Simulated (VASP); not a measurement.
# Co (P6_3/mmc) in VASP: further runs

The runs below take Co through single point, relaxation of cell and atoms, with BLYP.

All numbers are computed with VASP 6.6.1; they aren't measurements. Logs are shortened: lines on timing, memory, paths and dates and some standing lists are left out, and cuts for length are marked.

## 1. Starting point

Symmetry: P6_3/mmc, No. 194, hexagonal system. Conventional cell: a = 2.485 Å, b = 2.485 Å, c = 8.089 Å, α = 90.00°, β = 90.00°, γ = 120.00°. Co (site symmetry -3m) is surrounded by 12 Co at 2.48 to 2.49 Å. Co (site symmetry -6m2) is surrounded by 12 Co at 2.48 to 2.49 Å.

The cell was built by a generator and needn't be a form met in nature.

## 2. Single point, BLYP

Contents of INCAR:

```
SYSTEM = Co
PREC     = Accurate       ! precision mode
ENCUT    = 520            ! plane-wave cutoff, eV
EDIFF    = 1E-6           ! SCF threshold, eV
ISMEAR   = -1             ! smearing method
SIGMA    = 0.1            ! smearing width, eV
LREAL    = .FALSE.        ! projectors in reciprocal space
LASPH    = .TRUE.         ! aspherical terms in the spheres
NELM     = 100            ! most SCF steps
ALGO     = Normal         ! electronic algorithm
ISIF     = 2              ! what is computed and relaxed
LWAVE    = .FALSE.        ! write WAVECAR
LCHARG   = .FALSE.        ! write CHGCAR
GGA      = B5             ! functional
ALDAX    = 1.0          
AGGAX    = 1.0          
AGGAC    = 1.0          
ALDAC    = 0.0          
NBANDS   = 26             ! bands
```

Contents of KPOINTS:

```
regular mesh
0
G
  14 14 4
  0 0 0
```

Contents of POSCAR:

```
Co
1.0
    2.4852508150      0.0000000000      0.0000000000
   -1.2426254075      2.1522903405      0.0000000000
    0.0000000000      0.0000000000      8.0892688101
Co
4
Direct
    1.0000000000      1.0000000000      0.0000000000
    1.0000000000      1.0000000000      0.5000000000
    0.3333333333      0.6666666667      0.2500000000
    0.6666666667      0.3333333333      0.7500000000
```

Potentials or basis: VASP PAW PBE potentials, release 64 (Co).

Launch:

```console
$ cat potpaw_PBE.64/Co/POTCAR > POTCAR
$ mpirun -np 1 vasp_std > vasp.out
```

OUTCAR:

```text
SYSTEM = Co
   PREC = Accurate
   ENCUT = 520
   EDIFF = 1E-6
   ISMEAR = -1
   LREAL = .FALSE.
   LASPH = .TRUE.
   NELM = 100
   ISIF = 2
   GGA = B5

 ion  position               nearest neighbor table
   1  0.000  0.000  0.000-   3 2.48   4 2.48   3 2.48   4 2.48   4 2.48   3 2.48
   2  0.000  0.000  0.500-   3 2.48   4 2.48   3 2.48   4 2.48   4 2.48   3 2.48
   3  0.333  0.667  0.250-   1 2.48   2 2.48   1 2.48   2 2.48   1 2.48   2 2.48
   4  0.667  0.333  0.750-   1 2.48   2 2.48   1 2.48   2 2.48   1 2.48   2 2.48

  LATTYP: Found a hexagonal cell.
 ALAT       =     2.4852508150
 C/A-ratio  =     3.2549104345

  Lattice vectors:

 A1 = (   2.4852508150,   0.0000000000,   0.0000000000)
 A2 = (  -1.2426254075,   2.1522903405,   0.0000000000)
 A3 = (   0.0000000000,   0.0000000000,   8.0892688101)

Analysis of symmetry for initial positions (statically):
=====================================================================
 Subroutine PRICEL returns:
 Original cell was already a primitive cell.

 Routine SETGRP: Setting up the symmetry group for a
 hexagonal supercell.

 Subroutine GETGRP returns: Found 24 space group operations
 (whereof 12 operations were pure point group operations)
 out of a pool of 24 trial point group operations.

The static configuration has the point symmetry D_3d.
 The point group associated with its full space group is D_6h.

Analysis of symmetry for dynamics (positions and initial velocities):
=====================================================================
 Subroutine PRICEL returns:
 Original cell was already a primitive cell.

 Routine SETGRP: Setting up the symmetry group for a
 hexagonal supercell.

 Subroutine GETGRP returns: Found 24 space group operations
 (whereof 12 operations were pure point group operations)
 out of a pool of 24 trial point group operations.

The dynamic configuration has the point symmetry D_3d.
 The point group associated with its full space group is D_6h.

 Subroutine INISYM returns: Found 24 space group operations
 (whereof 12 operations are pure point group operations),
 and found     1 'primitive' translations

----------------------------------------------------------------------------------------

                                     Primitive cell

  volume of cell :      43.2693

  direct lattice vectors                    reciprocal lattice vectors
     2.485250815  0.000000000  0.000000000     0.402373875  0.232310665  0.000000000
    -1.242625408  2.152290341  0.000000000     0.000000000  0.464621330  0.000000000
     0.000000000  0.000000000  8.089268810     0.000000000  0.000000000  0.123620567

  length of vectors
     2.485250815  2.485250815  8.089268810     0.464621330  0.464621330  0.123620567

  position of ions in fractional coordinates (direct lattice)
     0.000000000  0.000000000  0.000000000
     0.000000000  0.000000000  0.500000000
     0.333333333  0.666666667  0.250000000
     0.666666667  0.333333333  0.750000000

  ion indices of the primitive-cell ions
   primitive index   ion index
                 1           1
                 2           2
                 3           3
                 4           4

----------------------------------------------------------------------------------------

 KPOINTS: regular mesh

Automatic generation of k-mesh.
 Grid dimensions read from file:
 generate k-points for:   14   14    4

 Generating k-lattice:

  Cartesian coordinates                     Fractional coordinates (reciprocal lattice)
     0.028740991  0.016593619  0.000000000     0.071428571  0.000000000  0.000000000
     0.000000000  0.033187238  0.000000000     0.000000000  0.071428571  0.000000000
     0.000000000  0.000000000  0.030905142     0.000000000  0.000000000  0.250000000

  Length of vectors
     0.033187238  0.033187238  0.030905142

  Shift w.r.t. Gamma in fractional coordinates (k-lattice)
     0.000000000  0.000000000  0.000000000

 Subroutine IBZKPT returns following result:
 ===========================================

 Found     72 irreducible k-points:

 Following reciprocal coordinates:
            Coordinates               Weight
  0.000000  0.000000  0.000000      1.000000
  0.071429 -0.000000  0.000000      6.000000
  0.142857 -0.000000  0.000000      6.000000
  0.214286  0.000000  0.000000      6.000000
  0.285714 -0.000000  0.000000      6.000000
  0.357143 -0.000000  0.000000      6.000000
[... 16 lines left out ...]
  0.285714  0.285714  0.000000      6.000000
  0.357143  0.285714  0.000000      6.000000
 [... further k-points ...]
   k-points           NKPTS =     72   k-points in BZ     NKDIM =     72   number of bands    NBANDS=     26
   number of dos      NEDOS =    301   number of ions     NIONS =      4
   total plane-waves  NPLWV =  19440
   dimension x,y,z NGX =    18 NGY =   18 NGZ =   60
   dimension x,y,z NGXF=    36 NGYF=   36 NGZF=  120
   ions per type =               4
   NGX,Y,Z   is equivalent  to a cutoff of  12.04, 12.04, 12.33 a.u.
   NGXF,Y,Z  is equivalent  to a cutoff of  24.08, 24.08, 24.66 a.u.
 SYSTEM =  Co
   PREC   = accura    normal or accurate (medium, high low for compatibility)
   ISTART =      0    job   : 0-new  1-cont  2-samecut
   ICHARG =      2    charge: 1-file 2-atom 10-const
   ISPIN  =      1    spin polarized calculation?
   LNONCOLLINEAR =      F non collinear calculations
   LSORBIT =      F    spin-orbit coupling
   LASPH  =      T    aspherical Exc in radial PAW
   ENCUT  =  520.0 eV  38.22 Ry    6.18 a.u.   4.62  4.62 15.04*2*pi/ulx,y,z
   NELM   =    100;   NELMIN=  2; NELMDL= -5     # of ELM steps
   EDIFF  = 0.1E-05   stopping-criterion for ELM
   LREAL  =      F    real-space projection
   EDIFFG = 0.1E-04   stopping-criterion for IOM
   NSW    =      0    number of steps for IOM
   IBRION =     -1    ionic relax: 0-MD 1-quasi-New 2-CG
   NFREE  =      0    steps in history (QN), initial steepest desc. (CG)
   ISIF   =      2    stress and relaxation
   ISYM   =      2    0-nonsym 1-usesym 2-fastsym
   POTIM  = 0.5000    time-step for ionic-motion
   TEBEG  =    0.0;   TEEND  =   0.0 temperature during run
   PSTRESS=    0.0 pullay stress
   NELECT =      36.0000    total number of electrons
   NUPDOWN=      -1.0000    fix difference up-down
   EMIN   =  10.00;   EMAX   =-10.00  energy-range for DOS
   EFERMI =   0.00;   METHOD = LEGACY
   ISMEAR =    -1;   SIGMA  =   0.10  broadening in eV -4-tet -1-fermi 0-gaus
   EFERMI_NEDOS =   21; number of points for ismear=-14 and -15
   IALGO  =     38    algorithm
   IMIX   =      4    mixing-type and parameters
     AMIX     =   0.40;   BMIX     =  1.00
     AMIX_MAG =   1.60;   BMIX_MAG =  1.00
  volume/ion in A,a.u.               =      10.82        73.00
  Fermi-wavevector in a.u.,A,eV,Ry     =   1.539745  2.909697 32.256904  2.370816
  Thomas-Fermi vector in A             =   2.645930
   LORBIT       =      0    0 simple, 1 ext, 2 COOP (PROOUT), +10 PAW based schemes
   GGA     = B5    functional components
   LHFCALC =     F    Hartree Fock is set to
   AEXX    =    0.0000 exact exchange contribution
   IVDW    =     0    specifies the selected vdW correction
   LEPSILON=     F    determine dielectric tensor
   LRPA    =     F    only Hartree local field effects (RPA)
 non-spin polarized calculation
  energy-cutoff  :      520.00
  volume of cell :       43.27
 maximum number of plane-waves:      1184
   NGX =  9   NGY =  9   NGZ = 31

 number of electron      36.0000016 magnetization

 Free energy of the ion-electron system (eV)
  ---------------------------------------------------
  ext. energy  EPLUGINS =         0.00000000
  ---------------------------------------------------
  free energy    TOTEN  =       -23.55748226 eV

  energy without entropy =      -23.21127522  energy(sigma->0) =      -23.38437874

 E-fermi :  10.6413     XC(G=0): -12.8356

 val. band max:       10.6361372866   @ k =   0.2143   0.1429   0.2500
 cond. band min:      10.6452786956   @ k =   0.1429   0.0714   0.0000
 fundamental gap:      0.0091414090
 Fermi energy:        10.6412697156

 k-point     1 :       0.0000    0.0000    0.0000
  band No.  band energies     occupation
      1       2.0135      2.00000
      2       4.2704      2.00000
      3       4.2725      2.00000
      4       6.1016      2.00000
      5       8.4600      2.00000
      6       8.4697      2.00000
[... 18 lines left out ...]
     25      17.5428      0.00000
     26      26.0074      0.00000

 k-point     2 :       0.0714   -0.0000    0.0000
  band No.  band energies     occupation
      1       2.1944      2.00000
      2       4.4274      2.00000
      3       4.4296      2.00000
      4       6.2214      2.00000
      5       8.3393      2.00000
      6       8.4079      2.00000
[... 18 lines left out ...]
     25      17.5660      0.00000
     26      26.1316      0.00000

 k-point     3 :       0.1429   -0.0000    0.0000
  band No.  band energies     occupation
      1       2.7240      2.00000
      2       4.8683      2.00000
      3       4.8711      2.00000
      4       6.5434      2.00000
      5       8.1019      2.00000
      6       8.2582      2.00000
[... 18 lines left out ...]
     25      17.6487      0.00000
     26      26.4881      0.00000

 k-point     4 :       0.2143    0.0000    0.0000
  band No.  band energies     occupation
      1       3.5563      2.00000
      2       5.4794      2.00000
      3       5.4830      2.00000
      4       6.9249      2.00000
      5       7.8938      2.00000
      6       8.0080      2.00000
[... 18 lines left out ...]
     25      17.8210      0.00000
     26      25.2694      0.00000
[... 496 lines left out ...]
      1       6.7904      2.00000
      2       6.8112      2.00000
      3       7.1841      2.00000
      4       7.4298      2.00000
      5       7.4869      2.00000
      6       7.5745      2.00000
[... 18 lines left out ...]
     25      18.8771      0.00000
     26      18.9761      0.00000

 k-point    23 :       0.2857    0.2857    0.0000
  band No.  band energies     occupation
      1       7.1247      2.00000
      2       7.1381      2.00000
      3       7.2080      2.00000
      4       7.2495      2.00000
      5       7.4805      2.00000
      6       7.5411      2.00000
[... 18 lines left out ...]
     25      17.9982      0.00000
     26      19.5981      0.00000

 k-point    24 :       0.3571    0.2857    0.0000
  band No.  band energies     occupation
      1       7.1434      2.00000
      2       7.2244      2.00000
      3       7.4091      2.00000
      4       7.4332      2.00000
      5       7.5666      2.00000
      6       7.5986      2.00000
[... 18 lines left out ...]
     25      17.6483      0.00000
     26      18.4074      0.00000

 [... further k-points ...]
[... 5 lines left out ...]
  --------------------------------------------------------------------------------------
  -------------------------------------------------------------------------------------
  Total       -0.0663990     -0.0663990     -0.0698333      0.0000000      0.0000000      0.0000000
  in kB       -2.4586210     -2.4586210     -2.5857880      0.0000000      0.0000000      0.0000000
  external PRESSURE =      -2.5010100 kB  Pullay stress =       0.0000000 kB

 VOLUME and BASIS-vectors are now :
 -----------------------------------------------------------------------------
  energy-cutoff  :      520.00
  volume of cell :       43.27
      direct lattice vectors                 reciprocal lattice vectors
     2.485250815  0.000000000  0.000000000     0.402373875  0.232310665  0.000000000
    -1.242625408  2.152290341  0.000000000     0.000000000  0.464621330  0.000000000
     0.000000000  0.000000000  8.089268810     0.000000000  0.000000000  0.123620567

 POSITION                                       TOTAL-FORCE (eV/Angst)
 -----------------------------------------------------------------------------------
      0.00000      0.00000      0.00000         0.000000      0.000000      0.000000
      0.00000      0.00000      4.04463         0.000000      0.000000      0.000000
     -0.00000      1.43486      2.02232        -0.000000     -0.000000      0.000000
      1.24263      0.71743      6.06695         0.000000      0.000000      0.000000
 -----------------------------------------------------------------------------------
    total drift:                                0.000000     -0.000000      0.000000

  FREE ENERGIE OF THE ION-ELECTRON SYSTEM (eV)
  ---------------------------------------------------
  free  energy   TOTEN  =       -23.5574822590 eV

  energy  without entropy=      -23.2112752230  energy(sigma->0) =      -23.38437874
```

Wall time 68 s (1 thread of Intel Xeon 6975P-C, shared host); peak memory 0.19 GiB.

What came out:

```
Free energy            : -23.5575 eV
Pressure               : -0.3 GPa
Band gap on the k mesh : none (metal or under the smearing width)
```

Caveat: the PAW data sets were made with another functional, which shifts forces and pressure a little; the run has no spin polarisation. Spin polarisation is off, so any magnetic state and its effect on volume and gap are missing.

## 3. Single point, BLYP

Contents of INCAR:

```
AGGAC    = 1.0          
AGGAX    = 1.0          
ALDAC    = 0.0          
ALDAX    = 1.0          
ALGO     = Normal         # electronic algorithm
EDIFF    = 1E-6           # SCF threshold, eV
ENCUT    = 520            # plane-wave cutoff, eV
GGA      = B5             # functional
ISIF     = 2              # what is computed and relaxed
ISMEAR   = -1             # smearing method
LASPH    = True           # aspherical terms in the spheres
LCHARG   = False          # write CHGCAR
LREAL    = False          # projectors in reciprocal space
LWAVE    = False          # write WAVECAR
NBANDS   = 26             # bands
NELM     = 80             # most SCF steps
PREC     = Accurate       # precision mode
SIGMA    = 0.1            # smearing width, eV
```

Contents of KPOINTS:

```
k-points
0
Gamma
  19 19 5
```

POSCAR is that of step 2.

Potentials or basis: VASP PAW PBE potentials, release 64 (Co).

Launch:

```console
$ cat potpaw_PBE.64/Co/POTCAR > POTCAR
$ mpirun -np 1 vasp_std > vasp.out
```

Run time: 1.8 min. Hardware: 1 thread of Intel Xeon 6975P-C, shared host; peak memory 0.22 GiB.

Results (log left out):

- Free energy: -23.5597 eV
- Pressure: -0.2 GPa
- Band gap on the k mesh: none (metal or under the smearing width)

Levels at points of the mesh, in eV from the Fermi level:
| k point | band 13 | band 14 | band 15 | band 16 | band 17 | band 18 | band 19 | band 20 | band 21 | band 22 |
| --- | --- | --- | --- | --- | --- | --- | --- | --- | --- | --- |
| (0.00, 0.00, 0.00) | -1.58 | -1.51 | -1.51 | -0.81 | -0.81 | -0.45 | -0.45 | -0.19 | -0.19 | 0.20 |

Caveat: the PAW data sets were made with another functional, which shifts forces and pressure a little; the run has no spin polarisation.

## 4. Relaxation of cell and atoms, BLYP

This run uses another cell than the first one, of 11.07 Å³/atom, 1.024 times its volume.

Contents of INCAR:

```
PREC = Accurate
ENCUT = 600
EDIFF = 1E-6
ISMEAR = -1
SIGMA = 0.1
LREAL = F
LASPH = T
NELM = 100
ALGO = Normal
ISIF = 3
LWAVE = F
LCHARG = F
GGA = B5
ALDAX = 1.0
AGGAX = 1.0
AGGAC = 1.0
ALDAC = 0.0
IBRION = 2
NSW = 80
EDIFFG = -0.01
```

Contents of KPOINTS:

```
regular mesh
0
Gamma
  14 14 4
```

Contents of POSCAR:

```
Co
1.0
    2.5018845205      0.0000000000      0.0000000000
   -1.2509422603      2.1666955521      0.0000000000
    0.0000000000      0.0000000000      8.1711548441
Co
4
Direct
    0.0000000000      0.0000000000      0.0000000000
    0.0000000000      0.0000000000      0.5000000000
    0.3333333333      0.6666666667      0.2500000000
    0.6666666667      0.3333333333      0.7500000000
```

Launch:

```console
$ cat potpaw_PBE.64/Co/POTCAR > POTCAR
$ mpirun -np 1 vasp_std > vasp.out
```

Wall time 5.5 min (1 thread of Intel Xeon 6975P-C, shared host); peak memory 0.22 GiB.

It converged, with:

```
Free energy                            : -23.5579 eV
Relaxed volume                         : 10.80 Å³/atom
Relaxed cell                           : a = 2.484 Å, b = 2.484 Å, c = 8.085 Å, α = 90.00°, β = 90.00°, γ = 120.00°
Space group after relaxing (to 0.05 Å) : P6_3/mmc (No. 194)
Energy gained by relaxing              : 4.4 meV/atom
Ionic steps                            : 5
Pressure after relaxing                : 0.1 GPa
```

Stress tensor (GPa, compression positive):
```
0.11 0.00 0.00
0.00 0.11 0.00
0.00 0.00 0.00
```

The path:
```
step  energy change (eV)  largest force (eV/Å)  pressure (GPa)  volume (Å³)
   1              0.0000                0.0000           -5.07        44.29
   2              0.0031                0.0000            6.09        42.09
   3             -0.0177                0.0000           -0.05        43.21
   4             -0.0177                0.0000            0.07        43.19
   5             -0.0178                0.0000            0.08        43.20
```

Final structure:
```yaml
crystal:
  lattice:
    - [2.48376, 0.00000, 0.00000]
    - [-1.24188, 2.15100, 0.00000]
    - [0.00000, 0.00000, 8.08527]
  atoms:
    - { symbol: Co, position: [0.00000, 0.00000, 0.00000] }
    - { symbol: Co, position: [0.00000, 0.00000, 0.50000] }
    - { symbol: Co, position: [0.33333, 0.66667, 0.25000] }
    - { symbol: Co, position: [0.66667, 0.33333, 0.75000] }
```

Levels at points of the mesh, in eV from the Fermi level:
```tsv
k point	band 15	band 16	band 17	band 18	band 19	band 20	band 21	band 22
(0.00, 0.00, 0.00)	-1.51	-0.81	-0.81	-0.45	-0.45	-0.19	-0.19	0.20
(0.50, 0.00, 0.00)	0.30	0.34	0.36	0.45	0.46	0.48	0.75	1.82
(0.00, 0.00, 0.50)	-1.34	-1.34	-0.63	-0.63	-0.63	-0.63	0.06	0.06
(0.50, 0.00, 0.50)	-0.05	-0.05	0.32	0.32	0.44	0.44	1.95	1.95
```

Caveat: the bands computed are all filled at some k points, so no gap is given; the PAW data sets were made with another functional, which shifts forces and pressure a little; the run has no spin polarisation. Spin polarisation is off, so any magnetic state and its effect on volume and gap are missing.

## 5. Summary

```tsv
task	cell	k mesh	cutoff (eV)	gap on the mesh (eV)	pressure (GPa)
single point	P6_3/mmc, 10.82 Å³/atom	14 × 14 × 4	520	none	-0.3
single point	P6_3/mmc, 10.82 Å³/atom	19 × 19 × 5	520	none	-0.2
relaxation of cell and atoms	relaxed	14 × 14 × 4	600	-	0.1
```

Alike in all rows: level BLYP; potentials or basis VASP PAW PBE potentials, release 64 (Co); no spin polarisation; smearing fermi-dirac 0.1 eV.

Caveats: the PAW data sets were made with another functional, which shifts forces and pressure a little; the run has no spin polarisation; the bands computed are all filled at some k points, so no gap is given (some runs).

Total energies depend on the potentials used, so only differences within one code and one set of settings carry meaning.

The «fundamental gap» in VASP's log is the distance between the sampled levels on either side of the Fermi energy, which even a metal has on a finite mesh.

Checking the settings:

There is a warning in the output of one of the VASP runs behind these results (Co, BLYP, 14×14×4 mesh):

```
Your highest band is occupied at some k-points! Unless you are
performing a calculation for an insulator or semiconductor, without
unoccupied bands, you have included TOO FEW BANDS!! Please increase
the parameter NBANDS in file INCAR to ensure that the highest band
is unoccupied at all k-points. It is always recommended to include
a few unoccupied bands to accelerate the convergence of
molecular-dynamics runs (even for insulators or semiconductors),
since the presence of unoccupied bands improves wavefunction
prediction and helps to suppress 'band-crossings'.
```

With 22 bands the highest one wasn't always empty. A run without an empty band can't tell whether further states should be occupied, and if they should, its results are off.

The run was repeated with this line in the INCAR, all else as before:

```
NBANDS = 31
```

The warning no longer appears.

|  | first run | second run |
| --- | --- | --- |
| energy per atom, σ → 0 (eV) | -5.8468 | -5.8466 |
| relaxed volume per atom (Å³) | 10.80 | 10.80 |
| relaxed length of the first cell vector (Å) | 2.484 | 2.484 |
| relaxed length of the third cell vector (Å) | 8.085 | 8.086 |

Here the values hardly move, which could only be known by checking.

Both runs used VASP 6.6.1, the later one in a build with local bug fixes. The second took 225 s on one core of an Intel Xeon 6975P-C, on a shared host.
